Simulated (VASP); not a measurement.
# NaCaF3 (Pm-3m) in VASP: settings compared

NaCaF3 is run at these levels: r2SCAN, PBE; tasks: single point.

Program: VASP 6.6.1. These are calculated values, not measurements. Logs are shortened: lines on timing, memory, paths and dates and some standing lists are left out, and cuts for length are marked.

**1. The cell of the first run**

Symmetry: Pm-3m, No. 221, cubic system. The conventional cell has a = 4.424 Å, b = 4.424 Å, c = 4.424 Å, α = 90.00°, β = 90.00°, γ = 90.00°. Na (site symmetry m-3m) has 12 F at 3.13 Å and 8 Ca at 3.83 Å within 4.1 Å. Ca (site symmetry m-3m) has 6 F at 2.21 Å within 2.9 Å. F (site symmetry 4/mmm) has 2 Ca at 2.21 Å within 2.9 Å.

**2. Single point, r2SCAN (17.32 Å³/atom)**

Contents of POSCAR:

```
NaCaF3
1.0
    4.4239398637      0.0000000000      0.0000000000
    0.0000000000      4.4239398637      0.0000000000
    0.0000000000      0.0000000000      4.4239398637
Na Ca F
1 1 3
Direct
    0.0000000000      0.0000000000      0.0000000000
    0.5000000000      0.5000000000      0.5000000000
    0.5000000000      0.5000000000      0.0000000000
    0.5000000000      0.0000000000      0.5000000000
    0.0000000000      0.5000000000      0.5000000000
```

Contents of INCAR.step1:

```
PREC = Accurate
ENCUT = 660
ISMEAR = 0
SIGMA = 0.01
LREAL = False
LASPH = True
NELM = 120
NBANDS = 28
GGA = PE
ALGO = Normal
EDIFF = 1E-5
LWAVE = True
LCHARG = False
GGA_COMPAT = False
```

Contents of INCAR.step2:

```
PREC = Accurate
ENCUT = 660
EDIFF = 1E-6
ISMEAR = 0
SIGMA = 0.01
LREAL = False
LASPH = True
NELM = 120
ALGO = Normal
ISIF = 2
LWAVE = False
LCHARG = True
METAGGA = R2SCAN
LMIXTAU = True
LELF = True
LVHAR = True
NBANDS = 28
ISTART = 1
GGA_COMPAT = False
```

Contents of KPOINTS:

```
Automatic mesh
0
Gamma
  6 6 6
```

Potentials or basis: VASP PAW PBE potentials, release 64 (Na_sv, Ca_sv, F).

Launch:

```bash
> cat potpaw_PBE.64/Na_sv/POTCAR potpaw_PBE.64/Ca_sv/POTCAR potpaw_PBE.64/F/POTCAR > POTCAR
> cp INCAR.step1 INCAR
> mpirun -np 1 vasp_std > vasp.out
> cp INCAR.step2 INCAR
> mpirun -np 1 vasp_std > vasp.out
```

OUTCAR:

```text
PREC = Accurate
   ENCUT = 660
   EDIFF = 1E-6
   ISMEAR = 0
   LREAL = False
   LASPH = True
   NELM = 120
   ISIF = 2
   METAGGA = R2SCAN
   ISTART = 1

 ion  position               nearest neighbor table
   1  0.000  0.000  0.000-
   2  0.500  0.500  0.500-   3 2.21   4 2.21   5 2.21   3 2.21   4 2.21   5 2.21
   3  0.500  0.500  0.000-   2 2.21   2 2.21
   4  0.500  0.000  0.500-   2 2.21   2 2.21
   5  0.000  0.500  0.500-   2 2.21   2 2.21

  LATTYP: Found a simple cubic cell.
 ALAT       =     4.4239398637

  Lattice vectors:

 A1 = (   4.4239398637,   0.0000000000,   0.0000000000)
 A2 = (   0.0000000000,   4.4239398637,   0.0000000000)
 A3 = (   0.0000000000,   0.0000000000,   4.4239398637)

Analysis of symmetry for initial positions (statically):
=====================================================================
 Subroutine PRICEL returns:
 Original cell was already a primitive cell.

 Routine SETGRP: Setting up the symmetry group for a
 simple cubic supercell.

 Subroutine GETGRP returns: Found 48 space group operations
 (whereof 48 operations were pure point group operations)
 out of a pool of 48 trial point group operations.

The static configuration has the point symmetry O_h .

Analysis of symmetry for dynamics (positions and initial velocities):
=====================================================================
 Subroutine PRICEL returns:
 Original cell was already a primitive cell.

 Routine SETGRP: Setting up the symmetry group for a
 simple cubic supercell.

 Subroutine GETGRP returns: Found 48 space group operations
 (whereof 48 operations were pure point group operations)
 out of a pool of 48 trial point group operations.

The dynamic configuration has the point symmetry O_h .

 Subroutine INISYM returns: Found 48 space group operations
 (whereof 48 operations are pure point group operations),
 and found     1 'primitive' translations

----------------------------------------------------------------------------------------

                                     Primitive cell

  volume of cell :      86.5820

  direct lattice vectors                    reciprocal lattice vectors
     4.423939864  0.000000000  0.000000000     0.226042856  0.000000000  0.000000000
     0.000000000  4.423939864  0.000000000     0.000000000  0.226042856  0.000000000
     0.000000000  0.000000000  4.423939864     0.000000000  0.000000000  0.226042856

  length of vectors
     4.423939864  4.423939864  4.423939864     0.226042856  0.226042856  0.226042856

  position of ions in fractional coordinates (direct lattice)
     0.000000000  0.000000000  0.000000000
     0.500000000  0.500000000  0.500000000
     0.500000000  0.500000000  0.000000000
     0.500000000  0.000000000  0.500000000
     0.000000000  0.500000000  0.500000000

  ion indices of the primitive-cell ions
   primitive index   ion index
                 1           1
                 2           2
                 3           3
                 4           4
                 5           5

----------------------------------------------------------------------------------------

 KPOINTS: Automatic mesh

Automatic generation of k-mesh.
 Grid dimensions read from file:
 generate k-points for:    6    6    6

 Generating k-lattice:

  Cartesian coordinates                     Fractional coordinates (reciprocal lattice)
     0.037673809  0.000000000  0.000000000     0.166666667  0.000000000  0.000000000
     0.000000000  0.037673809  0.000000000     0.000000000  0.166666667  0.000000000
     0.000000000  0.000000000  0.037673809     0.000000000  0.000000000  0.166666667

  Length of vectors
     0.037673809  0.037673809  0.037673809

  Shift w.r.t. Gamma in fractional coordinates (k-lattice)
     0.000000000  0.000000000  0.000000000

 Subroutine IBZKPT returns following result:
 ===========================================

 Found     20 irreducible k-points:

 Following reciprocal coordinates:
            Coordinates               Weight
  0.000000  0.000000  0.000000      1.000000
  0.166667  0.000000  0.000000      6.000000
  0.333333  0.000000  0.000000      6.000000
  0.500000  0.000000  0.000000      3.000000
  0.166667  0.166667  0.000000     12.000000
  0.333333  0.166667  0.000000     24.000000
[... 12 lines left out ...]
  0.500000  0.500000  0.333333      6.000000
  0.500000  0.500000  0.500000      1.000000
   k-points           NKPTS =     20   k-points in BZ     NKDIM =     20   number of bands    NBANDS=     28
   number of dos      NEDOS =    301   number of ions     NIONS =      5
   total plane-waves  NPLWV =  64000
   dimension x,y,z NGX =    40 NGY =   40 NGZ =   40
   dimension x,y,z NGXF=    80 NGYF=   80 NGZF=   80
   ions per type =               1   1   3
   NGX,Y,Z   is equivalent  to a cutoff of  15.03, 15.03, 15.03 a.u.
   NGXF,Y,Z  is equivalent  to a cutoff of  30.06, 30.06, 30.06 a.u.
 SYSTEM =  unknown system
   PREC   = accura    normal or accurate (medium, high low for compatibility)
   ISTART =      1    job   : 0-new  1-cont  2-samecut
   ICHARG =      0    charge: 1-file 2-atom 10-const
   ISPIN  =      1    spin polarized calculation?
   LNONCOLLINEAR =      F non collinear calculations
   LSORBIT =      F    spin-orbit coupling
   LASPH  =      T    aspherical Exc in radial PAW
   ENCUT  =  660.0 eV  48.51 Ry    6.96 a.u.   9.27  9.27  9.27*2*pi/ulx,y,z
   NELM   =    120;   NELMIN=  2; NELMDL=  0     # of ELM steps
   EDIFF  = 0.1E-05   stopping-criterion for ELM
   LREAL  =      F    real-space projection
   EDIFFG = 0.1E-04   stopping-criterion for IOM
   NSW    =      0    number of steps for IOM
   IBRION =     -1    ionic relax: 0-MD 1-quasi-New 2-CG
   NFREE  =      0    steps in history (QN), initial steepest desc. (CG)
   ISIF   =      2    stress and relaxation
   ISYM   =      2    0-nonsym 1-usesym 2-fastsym
   POTIM  = 0.5000    time-step for ionic-motion
   TEBEG  =    0.0;   TEEND  =   0.0 temperature during run
   PSTRESS=    0.0 pullay stress
   NELECT =      40.0000    total number of electrons
   NUPDOWN=      -1.0000    fix difference up-down
   EMIN   =  10.00;   EMAX   =-10.00  energy-range for DOS
   EFERMI =   0.00;   METHOD = LEGACY
   ISMEAR =     0;   SIGMA  =   0.01  broadening in eV -4-tet -1-fermi 0-gaus
   EFERMI_NEDOS =   21; number of points for ismear=-14 and -15
   IALGO  =     38    algorithm
   IMIX   =      4    mixing-type and parameters
     AMIX     =   0.40;   BMIX     =  1.00
     AMIX_MAG =   1.60;   BMIX_MAG =  1.00
  volume/ion in A,a.u.               =      17.32       116.86
  Fermi-wavevector in a.u.,A,eV,Ry     =   1.265568  2.391577 21.791952  1.601663
  Thomas-Fermi vector in A             =   2.398815
   LORBIT       =      0    0 simple, 1 ext, 2 COOP (PROOUT), +10 PAW based schemes
   METAGGA = R2SCAN    functional components
   LHFCALC =     F    Hartree Fock is set to
   AEXX    =    0.0000 exact exchange contribution
   IVDW    =     0    specifies the selected vdW correction
   LEPSILON=     F    determine dielectric tensor
   LRPA    =     F    only Hartree local field effects (RPA)
 non-spin polarized calculation
 Gauss-broadening in eV      SIGMA  =   0.01
  energy-cutoff  :      660.00
  volume of cell :       86.58
 maximum number of plane-waves:      3362
 NGX is ok and might be reduce to    40
   NGX = 19   NGY = 19   NGZ = 19

 number of electron      40.0000025 magnetization

 Free energy of the ion-electron system (eV)
  ---------------------------------------------------
  ext. energy  EPLUGINS =         0.00000000
  ---------------------------------------------------
  free energy    TOTEN  =       -37.30195672 eV

  energy without entropy =      -37.30195672  energy(sigma->0) =      -37.30195672

 E-fermi :  -3.0088     XC(G=0):  -8.4100

 val. band max:       -3.0590410754   @ k =   0.5000   0.5000   0.5000
 cond. band min:       2.7699686043   @ k =   0.0000   0.0000   0.0000
 fundamental gap:      5.8290096797
 Fermi energy:        -3.0088167128

 k-point     1 :       0.0000    0.0000    0.0000
  band No.  band energies     occupation
      1     -54.5347      2.00000
      2     -39.4968      2.00000
      3     -24.9210      2.00000
      4     -24.9210      2.00000
      5     -24.9210      2.00000
      6     -23.4357      2.00000
[... 20 lines left out ...]
     27      10.3925      0.00000
     28      10.3925      0.00000

 k-point     2 :       0.1667    0.0000    0.0000
  band No.  band energies     occupation
      1     -54.5347      2.00000
      2     -39.4952      2.00000
      3     -24.9227      2.00000
      4     -24.9225      2.00000
      5     -24.9225      2.00000
      6     -23.4952      2.00000
[... 20 lines left out ...]
     27       9.8264      0.00000
     28      10.4430      0.00000

 k-point     3 :       0.3333    0.0000    0.0000
  band No.  band energies     occupation
      1     -54.5347      2.00000
      2     -39.4918      2.00000
      3     -24.9279      2.00000
      4     -24.9228      2.00000
      5     -24.9228      2.00000
      6     -23.6783      2.00000
[... 20 lines left out ...]
     27      10.2126      0.00000
     28      10.5836      0.00000

 k-point     4 :       0.5000    0.0000    0.0000
  band No.  band energies     occupation
      1     -54.5346      2.00000
      2     -39.4901      2.00000
      3     -24.9302      2.00000
      4     -24.9228      2.00000
      5     -24.9228      2.00000
      6     -23.7667      2.00000
[... 454 lines left out ...]
     27      10.0436      0.00000
     28      10.0620      0.00000

 k-point    19 :       0.5000    0.5000    0.3333
  band No.  band energies     occupation
      1     -54.5346      2.00000
      2     -39.4785      2.00000
      3     -24.9247      2.00000
      4     -24.9247      2.00000
      5     -24.9234      2.00000
      6     -23.7593      2.00000
[... 20 lines left out ...]
     27       9.7340      0.00000
     28      10.0984      0.00000

 k-point    20 :       0.5000    0.5000    0.5000
  band No.  band energies     occupation
      1     -54.5346      2.00000
      2     -39.4768      2.00000
      3     -24.9243      2.00000
      4     -24.9243      2.00000
      5     -24.9243      2.00000
      6     -23.7593      2.00000
[... 20 lines left out ...]
     27       9.9971      0.00000
     28      10.0784      0.00000

------------------------ aborting loop because EDIFF is reached ----------------------------------------

  FORCE on cell =-STRESS in cart. coord.  units (eV):
  Direction    XX          YY          ZZ          XY          YZ          ZX
  --------------------------------------------------------------------------------------
  -------------------------------------------------------------------------------------
  Total       -1.2667058     -1.2667058     -1.2667058      0.0000000      0.0000000     -0.0000000
  in kB      -23.4400587    -23.4400587    -23.4400587      0.0000000      0.0000000     -0.0000000
  external PRESSURE =     -23.4400587 kB  Pullay stress =       0.0000000 kB

 VOLUME and BASIS-vectors are now :
 -----------------------------------------------------------------------------
  energy-cutoff  :      660.00
  volume of cell :       86.58
      direct lattice vectors                 reciprocal lattice vectors
     4.423939864  0.000000000  0.000000000     0.226042856  0.000000000  0.000000000
     0.000000000  4.423939864  0.000000000     0.000000000  0.226042856  0.000000000
     0.000000000  0.000000000  4.423939864     0.000000000  0.000000000  0.226042856

 POSITION                                       TOTAL-FORCE (eV/Angst)
 -----------------------------------------------------------------------------------
      0.00000      0.00000      0.00000         0.000000      0.000000      0.000000
      2.21197      2.21197      2.21197         0.000000      0.000000      0.000000
      2.21197      2.21197      0.00000         0.000000      0.000000      0.000000
      2.21197      0.00000      2.21197         0.000000      0.000000      0.000000
      0.00000      2.21197      2.21197         0.000000      0.000000      0.000000
 -----------------------------------------------------------------------------------
    total drift:                                0.000000      0.000000     -0.000000

  FREE ENERGIE OF THE ION-ELECTRON SYSTEM (eV)
  ---------------------------------------------------
  free  energy   TOTEN  =       -37.3019567153 eV

  energy  without entropy=      -37.3019567153  energy(sigma->0) =      -37.30195672
```

Run time: 9 min. Hardware: 1 thread of AMD EPYC, shared host; peak memory 0.25 GiB.

What came out:

```yaml
Free_energy: -37.3020 eV
Band_gap_on_the_k_mesh: 5.83 eV (least direct gap 5.99 eV)
```

Caveat: the cutoff is under 1.25 times the usual one of these potentials, so pressure, stress and relaxed cells hold a basis-set (Pulay) error; the PAW data sets were made with another functional, which shifts forces and pressure a little.

**3. Single point, PBE (16.87 Å³/atom)**

This run uses another cell than the first one, of 16.87 Å³/atom.

Contents of INCAR:

```
ALGO     = Normal         # electronic algorithm
EDIFF    = 1E-6           # SCF threshold, eV
ENCUT    = 970            # plane-wave cutoff, eV
GGA      = PE             # functional
GGA_COMPAT= False        
ISIF     = 2              # what is computed and relaxed
ISMEAR   = 0              # smearing method
LASPH    = True           # aspherical terms in the spheres
LCHARG   = False          # write CHGCAR
LREAL    = False          # projectors in reciprocal space
LWAVE    = False          # write WAVECAR
NBANDS   = 28             # bands
NELM     = 120            # most SCF steps
PREC     = Accurate       # precision mode
SIGMA    = 0.01           # smearing width, eV
```

Contents of KPOINTS:

```
k-points
0
Gamma
  6 6 6
```

POSCAR, as its differences from that of step 2:

```diff
@@ -2,5 +2,5 @@
 1.0
-    4.4239398637      0.0000000000      0.0000000000
-    0.0000000000      4.4239398637      0.0000000000
-    0.0000000000      0.0000000000      4.4239398637
+    4.3854204894      0.0000000000      0.0000000000
+    0.0000000000      4.3854204894      0.0000000000
+    0.0000000000      0.0000000000      4.3854204894
 Na Ca F
```

Potentials or basis: VASP PAW PBE potentials, release 64 (Na_sv, Ca_sv, F).

Launch:

```bash
> cat potpaw_PBE.64/Na_sv/POTCAR potpaw_PBE.64/Ca_sv/POTCAR potpaw_PBE.64/F/POTCAR > POTCAR
> mpirun -np 1 vasp_std > vasp.out
```

It took 1.8 min on 1 thread of Intel Xeon Platinum 8259CL at 2.50GHz (Skylake/Cascade Lake), shared host; peak memory 0.39 GiB.

Results (log left out):

```
Free energy            : -24.9963 eV
Pressure               : 1.8 GPa
Band gap on the k mesh : 5.09 eV (least direct gap 5.24 eV)
```

Levels at points of the mesh, in eV from the valence-band top:
| k point | band 18 | band 19 | band 20 | band 21 | band 22 | band 23 |
| --- | --- | --- | --- | --- | --- | --- |
| (0.00, 0.00, 0.00) | -0.15 | -0.15 | -0.15 | 5.09 | 9.46 | 9.46 |
| (0.50, 0.00, 0.00) | -0.52 | -0.20 | -0.20 | 7.17 | 8.06 | 9.60 |
| (0.50, 0.50, 0.00) | -0.70 | -0.39 | -0.01 | 8.19 | 9.54 | 9.54 |
| (0.50, 0.50, 0.50) | 0.00 | 0.00 | 0.00 | 8.46 | 9.99 | 9.99 |

A k mesh can miss the band edges.

**4. Single point, r2SCAN (17.32 Å³/atom)**

POSCAR, as its differences from that of step 3:

```diff
@@ -2,5 +2,5 @@
 1.0
-    4.3854204894      0.0000000000      0.0000000000
-    0.0000000000      4.3854204894      0.0000000000
-    0.0000000000      0.0000000000      4.3854204894
+    4.4239398637      0.0000000000      0.0000000000
+    0.0000000000      4.4239398637      0.0000000000
+    0.0000000000      0.0000000000      4.4239398637
 Na Ca F
```

INCAR.step1, as its differences from that of step 2:

```diff
@@ -1,3 +1,3 @@
 PREC = Accurate
-ENCUT = 660
+ENCUT = 970
 ISMEAR = 0
```

INCAR.step2, as its differences from that of step 2:

```diff
@@ -1,3 +1,3 @@
 PREC = Accurate
-ENCUT = 660
+ENCUT = 970
 EDIFF = 1E-6
```

Contents of KPOINTS:

```
Automatic mesh
0
Gamma
  6 6 6
```

Launch:

```bash
> cat potpaw_PBE.64/Na_sv/POTCAR potpaw_PBE.64/Ca_sv/POTCAR potpaw_PBE.64/F/POTCAR > POTCAR
> cp INCAR.step1 INCAR
> mpirun -np 1 vasp_std > vasp.out
> cp INCAR.step2 INCAR
> mpirun -np 1 vasp_std > vasp.out
```

Wall time 6 min (1 thread of Intel Xeon Platinum 8488C (Sapphire Rapids), shared host); peak memory 0.43 GiB.

It converged, with:

```yaml
Free_energy: -37.3048 eV
Pressure: -1.1 GPa
Band_gap_on_the_k_mesh: 5.83 eV (least direct gap 5.99 eV)
```

Levels at points of the mesh, in eV from the valence-band top:
| k point | band 17 | band 18 | band 19 | band 20 | band 21 | band 22 | band 23 | band 24 |
| --- | --- | --- | --- | --- | --- | --- | --- | --- |
| (0.00, 0.00, 0.00) | -0.40 | -0.16 | -0.16 | -0.16 | 5.83 | 10.19 | 10.19 | 10.19 |
| (0.50, 0.00, 0.00) | -0.68 | -0.50 | -0.21 | -0.21 | 7.93 | 8.72 | 10.33 | 10.58 |
| (0.50, 0.50, 0.00) | -0.67 | -0.67 | -0.40 | -0.01 | 8.99 | 10.19 | 10.19 | 10.83 |
| (0.50, 0.50, 0.50) | -1.32 | 0.00 | 0.00 | 0.00 | 9.41 | 10.66 | 10.66 | 10.66 |

Caveat: the PAW data sets were made with another functional, which shifts forces and pressure a little. A k mesh can miss the band edges.

**5. Overview**

```csv
level,cell,cutoff (eV),mended,gap on the mesh (eV),pressure (GPa)
r2SCAN,"a = 4.424 Å, 5 atoms",660,-,5.83,-
PBE,"a = 4.385 Å, 5 atoms",970,yes,5.09,1.8
r2SCAN,"a = 4.424 Å, 5 atoms",970,yes,5.83,-1.1
```

Alike in all rows: task single point; potentials or basis VASP PAW PBE potentials, release 64 (Na_sv, Ca_sv, F); no spin polarisation; k mesh 6 × 6 × 6; smearing gaussian 0.01 eV.

Caveats: the PAW data sets were made with another functional, which shifts forces and pressure a little (at least some runs); the cutoff is under 1.25 times the usual one of these potentials, so pressure, stress and relaxed cells hold a basis-set (Pulay) error (at least some runs).

Total energies depend on the potentials used, so only differences within one code and one set of settings carry meaning.

Refining the calculation:

There is a fault in the input of one of the VASP runs behind these results (NaCaF3, r2SCAN, 6×6×6 mesh, Na_sv Ca_sv). ENCUT = 660 eV leaves little margin over the default cutoff (ENMAX) of the Na_sv potential. An incomplete basis shows most in the stress, where it acts as a false pressure (Pulay stress), and so also in a relaxed cell. The usual choice for stresses is about 1.3 times the largest ENMAX.

So the calculation was run again with this line in the INCAR, and nothing else changed:

```
ENCUT = 840
```

|  | first run | second run |
| --- | --- | --- |
| pressure (GPa) | -2.34 | -1.00 |
| gap on the k mesh (eV) | 5.83 | 5.83 |

With the change the pressure rises by 1.34 GPa. As far as this setting goes, the second run's values are the better ones. The other settings and the input cell are as before, and weren't tested.

Both runs used VASP 6.6.1, the later one in a build with local bug fixes that don't change this comparison. The second took 146 s on one core of an Intel Xeon 6975P-C, on a shared host.
